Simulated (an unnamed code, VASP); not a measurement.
# HfTe2: VASP beside the unnamed code, part 2 of 3

Aim: how closely do two programs agree when they are given the same cell, functional and k mesh? The cell is taken from a series of runs on this material, whose earlier steps may have relaxed, scaled, displaced or heated it; both programs get it as it stands.

VASP 6.6.1 and the unnamed code.

So far: Starting point; the unnamed code: zone-centre phonons, LDA.

## 3. VASP: zone-centre phonons, LDA

Level of this step: LDA; plane waves and PAW (Hf_pv, Te) (VASP).

The same cell, functional (in two slightly different forms), mesh and smearing now go to VASP, with its own data sets.

Lines of VASP's logs that name or quote its potential files are left out.

Input file INCAR:

```
SYSTEM = HfTe2
PREC = Accurate
ENCUT = 500
EDIFF = 1E-08
NELM = 120
ISMEAR = 0
SIGMA = 0.02
LREAL = .FALSE.
ALGO = Normal
GGA = CA
NBANDS = 17
LASPH = .TRUE.
LORBIT = 11
LWAVE = .FALSE.
LCHARG = .FALSE.
ISIF = 2
LDIPOL = .TRUE.
IDIPOL = 3
DIPOL = 0.5 0.5 0.323
LVHAR = .TRUE.
IBRION = 8
GGA_COMPAT = .FALSE.
EFERMI = MIDGAP
NELMDL = -8
KPAR = 2
```

Input file POSCAR:

```
HfTe2
1.0
    3.8019208911      0.0000000000      0.0000000000
   -1.9009604455      3.3254856756      0.0000000000
    0.0000000000      0.0000000000     31.0000000000
Hf Te
1 2
Direct
    0.3341755933      0.6683511865      0.3225806452
    0.6662455367      0.3324910734      0.3814473884
    0.6662455367      0.3324910734      0.2637139019
```

Input file KPOINTS:

```
Automatic mesh
0
Gamma
12 12 1
0 0 0
```

PAW data sets: Hf_pv and Te (LDA family, release 64).

Started as:

```sh
$ mpirun -np 2 vasp_std
```

The log of the run:

```text
[banner, memory and clock lines left out]
running    2 mpi-ranks, on    1 nodes
 distrk:  each k-point on    1 cores,    2 groups
 distr:  one band on    1 cores,    1 groups

 POSCAR found type information on POSCAR HfTe
 POSCAR found :  2 types and       3 ions
 LDA part: xc-table for (Slater(with rela. corr.)+CA(PZ))
 , standard interpolation
 POSCAR, INCAR and KPOINTS ok, starting setup
 FFT: planning ... GRIDC
 FFT: planning ... GRID_SOFT
 FFT: planning ... GRID
 WAVECAR not read
 entering main loop
       N       E                     dE             d eps       ncg     rms          rms(c)
DAV:   1     0.955809069193E+02    0.95581E+02   -0.85107E+03  1806   0.864E+02
DAV:   2    -0.110851286690E+02   -0.10667E+03   -0.10444E+03  1976   0.150E+02
DAV:   3    -0.208389846494E+02   -0.97539E+01   -0.97154E+01  2204   0.452E+01
DAV:   4    -0.210924968218E+02   -0.25351E+00   -0.25326E+00  2370   0.797E+00
DAV:   5    -0.210956389989E+02   -0.31422E-02   -0.31414E-02  2352   0.938E-01
DAV:   6    -0.210957123210E+02   -0.73322E-04   -0.73320E-04  2392   0.985E-02
DAV:   7    -0.210957138417E+02   -0.15207E-05   -0.15206E-05  2401   0.156E-02
DAV:   8    -0.210957138811E+02   -0.39345E-07   -0.39306E-07  2368   0.194E-03    0.434E+01
DAV:   9    -0.202544525834E+02    0.84126E+00   -0.29990E+00  1589   0.724E+00    0.310E+01
DAV:  10    -0.202348234574E+02    0.19629E-01   -0.18081E+00  1819   0.645E+00    0.114E+01
DAV:  11    -0.201245937608E+02    0.11023E+00   -0.48554E-01  1770   0.304E+00    0.825E-01
DAV:  12    -0.201239255949E+02    0.66817E-03   -0.35274E-02  1896   0.891E-01    0.111E+00
DAV:  13    -0.201237752178E+02    0.15038E-03   -0.59071E-03  1718   0.382E-01    0.311E-01
DAV:  14    -0.201238129636E+02   -0.37746E-04   -0.97984E-04  1709   0.160E-01    0.337E-01
[...]
DAV:  26    -0.201246726196E+02   -0.13558E-05   -0.27893E-08  1603   0.585E-04    0.287E-04
DAV:  27    -0.201246739357E+02   -0.13161E-05   -0.16177E-08  1398   0.320E-04    0.328E-04
DAV:  28    -0.201246745883E+02   -0.65258E-06   -0.79710E-09  1461   0.214E-04    0.349E-04
DAV:  29    -0.201246748337E+02   -0.24542E-06   -0.10260E-09  1505   0.117E-04    0.454E-04
DAV:  30    -0.201246749383E+02   -0.10457E-06   -0.24198E-10  1463   0.943E-05    0.732E-05
DAV:  31    -0.201246749593E+02   -0.20977E-07    0.56262E-10  1277   0.467E-05    0.561E-05
DAV:  32    -0.201246749700E+02   -0.10709E-07    0.64509E-10  1125   0.234E-05    0.672E-05
DAV:  33    -0.201246749738E+02   -0.38472E-08    0.68108E-10   986   0.147E-05
   1 F= -.20124675E+02 E0= -.20124675E+02  d E =-.220908E-06
 Linear response reoptimize wavefunctions to high precision
DAV:   1    -0.201246749749E+02   -0.11264E-08    0.68925E-10  1292   0.770E-06
DAV:   2    -0.201246749750E+02   -0.46384E-10    0.69147E-10   782   0.305E-06
 Linear response DOF=           6
 Linear response progress:
  Degree of freedom:   1/  6
       N       E                     dE             d eps       ncg     rms          rms(c)
RMM:   1    -0.210975565487E+00   -0.21098E+00    0.48099E+00  2719   0.128E+01
RMM:   2    -0.219670641332E+00   -0.86951E-02   -0.39241E-02  3830   0.122E+00    0.613E-01
RMM:   3    -0.219438833969E+00    0.23181E-03   -0.22691E-03  5310   0.218E-01    0.287E-01
RMM:   4    -0.219173713318E+00    0.26512E-03   -0.22521E-04  5462   0.651E-02    0.177E-01
RMM:   5    -0.218965415559E+00    0.20830E-03   -0.40259E-05  5488   0.320E-02    0.223E-02
RMM:   6    -0.218944859173E+00    0.20556E-04    0.16500E-05  5669   0.976E-03    0.666E-03
RMM:   7    -0.218943020975E+00    0.18382E-05    0.14265E-05  5770   0.317E-03    0.386E-03
RMM:   8    -0.218941687399E+00    0.13336E-05    0.14048E-05  5874   0.121E-03    0.144E-03
RMM:   9    -0.218940815155E+00    0.87224E-06    0.60960E-06  5954   0.544E-04    0.848E-05
RMM:  10    -0.218940586245E+00    0.22891E-06    0.20417E-06  5864   0.237E-04    0.576E-05
[...]
RMM:  16    -0.218940365132E+00    0.16364E-07   -0.10347E-07  4973   0.988E-06    0.111E-05
RMM:  17    -0.218940356959E+00    0.81731E-08   -0.74191E-08  4899   0.676E-06    0.111E-05
 first order change of Fermi-energy   0.17565E-03
 force on displaced ion       1 direction 1 :  -5.910   0.001   0.000
 Linear response progress:
  Degree of freedom:   2/  6
       N       E                     dE             d eps       ncg     rms          rms(c)
RMM:   1    -0.211301402284E+00   -0.21130E+00    0.48023E+00  1586   0.128E+01
RMM:   2    -0.219900464081E+00   -0.85991E-02   -0.39429E-02  2238   0.122E+00    0.600E-01
RMM:   3    -0.219671749331E+00    0.22871E-03   -0.22763E-03  3100   0.219E-01    0.282E-01
RMM:   4    -0.219413634786E+00    0.25811E-03   -0.19257E-04  3147   0.634E-02    0.175E-01
RMM:   5    -0.219201816370E+00    0.21182E-03   -0.35870E-05  3128   0.324E-02    0.232E-02
RMM:   6    -0.219179937422E+00    0.21879E-04   -0.35403E-06  3325   0.102E-02    0.751E-03
RMM:   7    -0.219178712010E+00    0.12254E-05   -0.12108E-07  3338   0.335E-03    0.499E-03
RMM:   8    -0.219177683652E+00    0.10284E-05    0.32141E-06  3374   0.131E-03    0.261E-03
RMM:   9    -0.219176451232E+00    0.12324E-05    0.11808E-06  3427   0.653E-04    0.300E-04
RMM:  10    -0.219176015481E+00    0.43575E-06    0.14385E-06  3478   0.302E-04    0.323E-04
[...]
RMM:   7    -0.253722548718E+00    0.33817E-05   -0.76787E-05  3145   0.295E-02    0.355E-02
RMM:   8    -0.253696778609E+00    0.25770E-04   -0.71907E-06  3177   0.945E-03    0.481E-02
RMM:   9    -0.253872978228E+00   -0.17620E-03   -0.20181E-05  2682   0.150E-02    0.519E-02
RMM:  10    -0.253870022155E+00    0.29561E-05    0.30329E-06  3353   0.382E-03    0.338E-02
RMM:  11    -0.253871581073E+00   -0.15589E-05    0.85072E-07  3049   0.153E-03    0.298E-02
RMM:  12    -0.253901116873E+00   -0.29536E-04    0.43546E-07  2765   0.339E-03    0.808E-03
RMM:  13    -0.253913367336E+00   -0.12250E-04    0.45692E-07  2985   0.246E-03    0.154E-02
RMM:  14    -0.253917031376E+00   -0.36640E-05    0.90714E-07  3256   0.806E-04    0.103E-02
[...]
RMM:  18    -0.253925327620E+00    0.10542E-05    0.49833E-07  3121   0.308E-04    0.319E-04
RMM:  19    -0.253923541314E+00    0.17863E-05    0.31651E-07  3067   0.254E-04    0.238E-04
RMM:  20    -0.253922734546E+00    0.80677E-06    0.50743E-08  3204   0.101E-04    0.139E-04
RMM:  21    -0.253922094395E+00    0.64015E-06    0.13248E-07  3030   0.843E-05    0.297E-05
RMM:  22    -0.253921846283E+00    0.24811E-06    0.10478E-07  3235   0.419E-05    0.706E-05
RMM:  23    -0.253921770460E+00    0.75823E-07    0.69812E-08  3065   0.196E-05    0.289E-05
RMM:  24    -0.253921735521E+00    0.34939E-07    0.39424E-08  3129   0.108E-05    0.105E-05
RMM:  25    -0.253921726052E+00    0.94691E-08    0.10978E-08  2907   0.781E-06    0.309E-06
 first order change of Fermi-energy  -0.36771E-01
 force on displaced ion       1 direction 3 :   0.000   0.002 -14.573
 Linear response progress:
  Degree of freedom:   4/  6
       N       E                     dE             d eps       ncg     rms          rms(c)
RMM:   1    -0.430350332196E-01   -0.43035E-01    0.40536E-02  6146   0.102E+00
RMM:   2    -0.439289673262E-01   -0.89393E-03   -0.20074E-03  4586   0.237E-01    0.272E-01
RMM:   3    -0.440174004404E-01   -0.88433E-04   -0.26755E-04  4350   0.866E-02    0.167E-01
RMM:   4    -0.442327447443E-01   -0.21534E-03   -0.10598E-04  4243   0.529E-02    0.814E-03
RMM:   5    -0.442168347643E-01    0.15910E-04   -0.57405E-06  4619   0.137E-02    0.524E-03
RMM:   6    -0.442057066236E-01    0.11128E-04   -0.73177E-07  4599   0.495E-03    0.288E-03
RMM:   7    -0.442034597018E-01    0.22469E-05   -0.75051E-08  4828   0.144E-03    0.153E-03
RMM:   8    -0.442033094314E-01    0.15027E-06   -0.16951E-08  4907   0.435E-04    0.568E-04
RMM:   9    -0.442034700636E-01   -0.16063E-06   -0.10174E-08  4775   0.142E-04    0.215E-04
RMM:  10    -0.442036075872E-01   -0.13752E-06   -0.79718E-09  4797   0.690E-05    0.472E-05
RMM:  11    -0.442036051214E-01    0.24658E-08   -0.72277E-09  5066   0.193E-05    0.180E-05
 first order change of Fermi-energy   0.36551E-04
 force on displaced ion       2 direction 1 :  -2.232   0.020  -0.002
 Linear response progress:
  Degree of freedom:   5/  6
       N       E                     dE             d eps       ncg     rms          rms(c)
RMM:   1    -0.432794083783E-01   -0.43279E-01    0.41137E-02  3564   0.102E+00
RMM:   2    -0.441171289661E-01   -0.83772E-03   -0.20589E-03  2674   0.240E-01    0.272E-01
RMM:   3    -0.442028070189E-01   -0.85678E-04   -0.26190E-04  2511   0.872E-02    0.167E-01
RMM:   4    -0.444137833605E-01   -0.21098E-03   -0.10213E-04  2459   0.530E-02    0.822E-03
RMM:   5    -0.443984492856E-01    0.15334E-04   -0.52356E-06  2664   0.135E-02    0.519E-03
RMM:   6    -0.443871625943E-01    0.11287E-04   -0.78372E-07  2636   0.489E-03    0.288E-03
RMM:   7    -0.443845166953E-01    0.26459E-05   -0.56335E-08  2848   0.142E-03    0.161E-03
RMM:   8    -0.443843920821E-01    0.12461E-06   -0.23219E-08  2852   0.447E-04    0.611E-04
RMM:   9    -0.443845324695E-01   -0.14039E-06    0.54766E-10  2716   0.155E-04    0.196E-04
RMM:  10    -0.443846608090E-01   -0.12834E-06   -0.43481E-10  2807   0.720E-05    0.540E-05
RMM:  11    -0.443846636452E-01   -0.28363E-08    0.18490E-09  2895   0.233E-05    0.270E-05
 first order change of Fermi-energy  -0.33889E+00
 force on displaced ion       2 direction 2 :  -0.000  -2.443   0.020
 Linear response progress:
  Degree of freedom:   6/  6
       N       E                     dE             d eps       ncg     rms          rms(c)
RMM:   1    -0.105070741841E+00   -0.10507E+00    0.12371E-03  3738   0.158E+00
RMM:   2    -0.785527347640E-01    0.26518E-01   -0.12959E-02  2881   0.525E-01    0.528E-01
RMM:   3    -0.757374219191E-01    0.28153E-02   -0.11858E-02  2735   0.345E-01    0.267E-01
RMM:   4    -0.744131099480E-01    0.13243E-02   -0.15086E-03  2202   0.139E-01    0.178E-01
RMM:   5    -0.744802752286E-01   -0.67165E-04   -0.10711E-04  2471   0.463E-02    0.398E-02
RMM:   6    -0.745583480196E-01   -0.78073E-04   -0.14686E-05  2730   0.159E-02    0.150E-02
RMM:   7    -0.746158135419E-01   -0.57466E-04   -0.30715E-06  2670   0.714E-03    0.569E-03
RMM:   8    -0.746429164918E-01   -0.27103E-04   -0.85665E-07  2556   0.306E-03    0.236E-03
RMM:   9    -0.746698131219E-01   -0.26897E-04   -0.83289E-07  2619   0.257E-03    0.159E-03
RMM:  10    -0.747020192860E-01   -0.32206E-04   -0.77655E-07  2592   0.215E-03    0.666E-04
RMM:  11    -0.747152193080E-01   -0.13200E-04   -0.47097E-07  2790   0.144E-03    0.479E-04
RMM:  12    -0.747302349565E-01   -0.15016E-04   -0.37878E-07  2593   0.121E-03    0.211E-04
RMM:  13    -0.747301089610E-01    0.12600E-06   -0.98951E-08  2851   0.624E-04    0.159E-04
RMM:  14    -0.747310057801E-01   -0.89682E-06   -0.10320E-07  2775   0.526E-04    0.116E-04
[...]
RMM:  19    -0.747279807682E-01    0.16594E-06    0.20598E-08  2660   0.245E-05    0.541E-06
RMM:  20    -0.747279445964E-01    0.36172E-07    0.69233E-10  2546   0.117E-05    0.313E-06
RMM:  21    -0.747279750014E-01   -0.30405E-07   -0.97971E-10  2405   0.800E-06    0.144E-06
RMM:  22    -0.747279966070E-01   -0.21606E-07   -0.98525E-10  2244   0.343E-06    0.197E-06
RMM:  23    -0.747280572176E-01   -0.60611E-07    0.16676E-09  2316   0.390E-06    0.137E-06
RMM:  24    -0.747280801144E-01   -0.22897E-07    0.19782E-09  1682   0.192E-06    0.614E-07
RMM:  25    -0.747280928335E-01   -0.12719E-07    0.15691E-09  1857   0.188E-06    0.226E-07
RMM:  26    -0.747280966799E-01   -0.38463E-08    0.11207E-09  1430   0.140E-06    0.107E-07
 first order change of Fermi-energy   0.96621E+00
 force on displaced ion       2 direction 3 :   0.000   0.060  -8.648
 Linear response finished
```

## Correction: the dipole correction in a response run

The input of VASP's phonon run in step 3 combines linear response (IBRION = 8) with the dipole correction (LDIPOL). VASP doesn't warn of that, but in this version the combination can spoil the modes that move atoms along the normal. The modes show it: a free slab can be moved in any direction at no cost, so three of them must be zero, yet only two lie within 10 cm⁻¹ of zero.

The rerun leaves the dipole correction out. Changes to INCAR:

```diff
-LDIPOL = .TRUE.
-IDIPOL = 3
-DIPOL = 0.5 0.5 0.323
-LVHAR = .TRUE.
-KPAR = 2
+KPAR = 8
```

KPAR shares the k points among the ranks. The runs of the test:

| run | LDIPOL |
| --- | --- |
| first run | on |
| rerun | off |
| finite displacements | on |

The modes in cm⁻¹, with imaginary ones negative and each column sorted, so that a row need not be the same vibration throughout:

| no. | first run | rerun | finite displacements |
| --- | --- | --- | --- |
| 1 | -14.7 | 0.0 | -0.5 |
| 2 | 0.0 | 0.0 | -0.1 |
| 3 | 0.0 | 0.0 | 0.0 |
| 4 | 56.8 | 56.8 | 56.7 |
| 5 | 59.6 | 59.7 | 59.6 |
| 6 | 123.7 | 123.7 | 123.7 |
| 7 | 129.1 | 129.1 | 128.2 |
| 8 | 160.7 | 160.7 | 160.7 |
| 9 | 182.9 | 180.7 | 181.0 |

Finite displacements (IBRION = 6) are an independent check, and do work with the dipole correction. Row by row, the rerun and that check differ by at most 0.9 cm⁻¹. The first run was on 2 MPI ranks of Intel Xeon 6975P-C (Granite Rapids), shared host. The new runs used another build of VASP 6.6.1, on 8 MPI ranks of AMD EPYC (Zen 4) in a virtual machine, shared host.

Row by row, the first run and the rerun differ most at no. 1 (-14.7 against 0.0 cm⁻¹). These values supersede the first ones. Other numbers and conclusions above still rest on the first settings, and may be off too.

(Continued in part 3 of 3.)

[Lines on the potential files, build, host, timing and source positions are cut from VASP's logs without a mark.]

[Logs are printed without paths, hosts, clocks, repeated set-up lines and the standing remarks that a program may print on its own settings, such as how far it seeks lower states.]

[Hosts, paths, dates, database ids (printed as entryN), source tags and the programs' standing remarks are cut or masked in the printed files.]

[VASP runs that did not converge can be left out without a line of their own.]
